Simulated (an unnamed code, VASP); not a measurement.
# Fe in VASP and in the unnamed code

```
CELL_PARAMETERS angstrom
2.55376 0.00000 0.00000
-1.27688 2.21162 0.00000
0.00000 0.00000 8.34057
ATOMIC_POSITIONS crystal
Fe 0.00000 0.00000 0.00000
Fe 0.00000 0.00000 0.50000
Fe 0.33333 0.66667 0.25000
Fe 0.66667 0.33333 0.75000
```

Alike in both runs: task relaxation of cell and atoms; functional r2SCAN; k mesh 14 × 14 × 4; occupations fermi-dirac, width 0.1 eV; no spin polarisation.

|  | VASP | unnamed code |
| --- | --- | --- |
| version | VASP 6.6.1 | unnamed code |
| potentials or method | VASP PAW PBE potentials, release 64 (Fe), cutoff 600 eV | plane waves (500 eV) with PAW, scalar-relativistic |
| valence electrons in the cell | 32 | 64 |

|  | VASP | unnamed code | unnamed code less VASP |
| --- | --- | --- | --- |
| relaxed volume (Å³/atom) | 9.93 | 9.92 | -0.010 |
| relaxed cell length with the largest relative difference (Å) | 2.425 | 2.424 | -0.0009 |

VASP's potentials were made for PBE, not for r2SCAN. VASP's potentials hold 32 valence electrons a cell and the unnamed code's 64, so a difference there can come from the potentials and not from the codes.

Noted on VASP's run: the volume moved by over 15 %; too few bands were computed for a metal, which may touch its energy and stress.

Run times:

- unnamed code: 132 s of wall time on 1 thread of an Intel Xeon Platinum 8259CL (Skylake/Cascade Lake), started by `dft run input.yaml --threads 1 --pin off --max-ram 3584MiB --backend cpu --events-out ev --progress --plain --runs-dir out`.

Each time is that of a single run on a shared host, so it is rough. The unnamed code's time covers its whole relaxation, of 7 steps. The unnamed code was a development build. These times show the scale of the cost.

A second look at the settings:

The output of the VASP run above holds a warning:

```
Your highest band is occupied at some k-points! Unless you are
performing a calculation for an insulator or semiconductor, without
unoccupied bands, you have included TOO FEW BANDS!! Please increase
the parameter NBANDS in file INCAR to ensure that the highest band
is unoccupied at all k-points. It is always recommended to include
a few unoccupied bands to accelerate the convergence of
molecular-dynamics runs (even for insulators or semiconductors),
since the presence of unoccupied bands improves wavefunction
prediction and helps to suppress 'band-crossings'.
```

With 20 bands the highest one wasn't always empty. A run without an empty band can't tell whether further states should be occupied, and if they should, its results are off.

The run was repeated with this line in the INCAR, and nothing else changed:

```
NBANDS = 28
```

The warning no longer appears.

|  | first run | second run |
| --- | --- | --- |
| relaxed volume per atom (Å³) | 9.93 | 9.93 |
| relaxed length of the first cell vector (Å) | 2.425 | 2.425 |

Here the values hardly move, which could only be known by checking.

Both runs used VASP 6.6.1, the later one in a build with local bug fixes.
